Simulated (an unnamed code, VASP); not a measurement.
# PtWS3 in VASP and in the unnamed code

```
Pt W S
1.0
     4.44473    0.00000    0.00000
     0.00000    4.44473    0.00000
     0.00000    0.00000    4.44473
Pt W S
1 1 3
Cartesian
  0.0000 0.0000 0.0000
  2.2224 2.2224 2.2224
  0.0000 2.2224 2.2224
  2.2224 0.0000 2.2224
  2.2224 2.2224 0.0000
```

Change from the starting cell: species swapped into the RbPdCl3 type (Pm-3m, No. 221).

Alike in both runs: task relaxation of cell and atoms; functional PBE; k mesh 4 × 4 × 4; occupations gaussian, width 0.1 eV; no spin polarisation.

|  | VASP | unnamed code |
| --- | --- | --- |
| version | VASP 6.6.1 | unnamed code |
| potentials or method | VASP PAW PBE potentials, release 64 (Pt, W_sv, S) | scalar-relativistic, plane waves, PAW |
| plane-wave cutoff (eV) | 600 | 420 |
| valence electrons in the cell | 42 | 50 |

|  | VASP | unnamed code | unnamed code less VASP |
| --- | --- | --- | --- |
| gap on the k mesh at the Fermi level, each at its own relaxed structure (eV) | none | none | - |
| relaxed volume (Å³/atom) | 20.05 | 20.10 | +0.051 |
| relaxed cell length with the largest relative difference (Å) | 4.646 | 4.650 | +0.0039 |
| energy change over the relaxation (meV/atom) | -133 | -134 | -0.5 |

A gap of «none» marks a metal or a gap that the smearing closes. The two sets of potentials don't hold the same shells in valence.

Caveats: the bands computed are all filled at some k points, so no gap is given. The runs have no spin-orbit coupling, so splittings on Pt, W are missing.

How long it took:

|  | VASP | unnamed code |
| --- | --- | --- |
| wall time | not given | 6.3 s |
| run on | 1 core | 1 thread |
| processor | AMD EPYC 7R43 (Zen 3) | Arm Neoverse V2 |
| launch command | `mpirun -np 1 vasp_std > vasp.out` | `dft run input.yaml --threads 1 --pin off --max-ram 2048MiB --backend cpu --events-out ev --progress --plain --runs-dir out` |

Each time is that of a single run on a shared host, so it is rough. The unnamed code's time covers its whole relaxation, of 4 steps. The unnamed code was a development build. These times show the scale of the cost.

Refining the calculation:

There is a warning in the output of the VASP run above:

```
Your highest band is occupied at some k-points! Unless you are
performing a calculation for an insulator or semiconductor, without
unoccupied bands, you have included TOO FEW BANDS!! Please increase
the parameter NBANDS in file INCAR to ensure that the highest band
is unoccupied at all k-points. It is always recommended to include
a few unoccupied bands to accelerate the convergence of
molecular-dynamics runs (even for insulators or semiconductors),
since the presence of unoccupied bands improves wavefunction
prediction and helps to suppress 'band-crossings'.
```

With 25 bands the highest one wasn't always empty. A run without an empty band can't tell whether further states should be occupied, and if they should, its results are off.

The run was repeated with this line in the INCAR, and nothing else changed:

```
NBANDS = 35
```

The warning no longer appears.

|  | first run | second run |
| --- | --- | --- |
| relaxed volume per atom (Å³) | 20.05 | 20.05 |
| relaxed length of the first cell vector (Å) | 4.646 | 4.646 |

Here the values hardly move, which could only be known by checking.

Both runs used VASP 6.6.1, the later one in a build with local bug fixes.
